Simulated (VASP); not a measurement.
A run of VASP 6.6.1 is set up as follows.

INCAR

```
  ALGO = Normal
  EDIFF = 1E-7
  EDIFFG = -0.005
  ENCUT = 600
  GGA_COMPAT = False
  IBRION = 2
  ISIF = 3
  ISMEAR = 0
  LASPH = True
  LCHARG = False
  LREAL = False
  LWAVE = False
  NELM = 120
  NELMIN = 4
  NSW = 100
  PREC = Accurate
  SIGMA = 0.02
```

KPOINTS

```
k-points
0
Gamma
  10 10 10
```

Contents of POSCAR:

```
MgO
1.0
    0.0000000000      2.0970013900      2.0970013900
    2.0970013900      0.0000000000      2.0970013900
    2.0970013900      2.0970013900      0.0000000000
Mg O
1 1
Direct
    0.0000000000      0.0000000000      0.0000000000
    0.5000000000      0.5000000000      0.5000000000
```

Potentials or basis: VASP PAW LDA potentials, release 64 (Mg_sv, O).

Command:

```console
$ cat potpaw_LDA.64/Mg_sv/POTCAR potpaw_LDA.64/O/POTCAR > POTCAR
$ mpirun -np 1 vasp_std > vasp.out
```

(1) What does it give for the relaxed volume?

(2) Predict the space group after relaxing (to 0.05 Å).

(3) Estimate the band gap on the k mesh.

## Answers

(1) 9.01 Å³/atom.

(2) Fm-3m (No. 225).

(3) 5.03 eV, direct.

Caveat: the cutoff is under 1.25 times the usual one of these potentials, so pressure, stress and relaxed cells hold a basis-set (Pulay) error.

Refining the calculation:

A setting needs another look in the VASP run above. ENCUT = 600 eV leaves little margin over the default cutoff (ENMAX) of the Mg_sv potential. An incomplete basis shows most in the stress, where it acts as a false pressure (Pulay stress), and so also in a relaxed cell. The usual choice for stresses is about 1.3 times the largest ENMAX.

So the calculation was run again with this line in the INCAR, all else as before:

```
ENCUT = 650
```

|  | first run | second run |
| --- | --- | --- |
| relaxed volume per atom (Å³) | 9.01 | 8.99 |
| gap on the k mesh (eV) | 5.03 | 5.05 |

Here the values hardly move, which could only be known by checking.

Both runs used VASP 6.6.1, the later one in a build with local bug fixes that don't change this comparison. The second took 17 s on one core of an Intel Xeon 6975P-C, on a shared host.
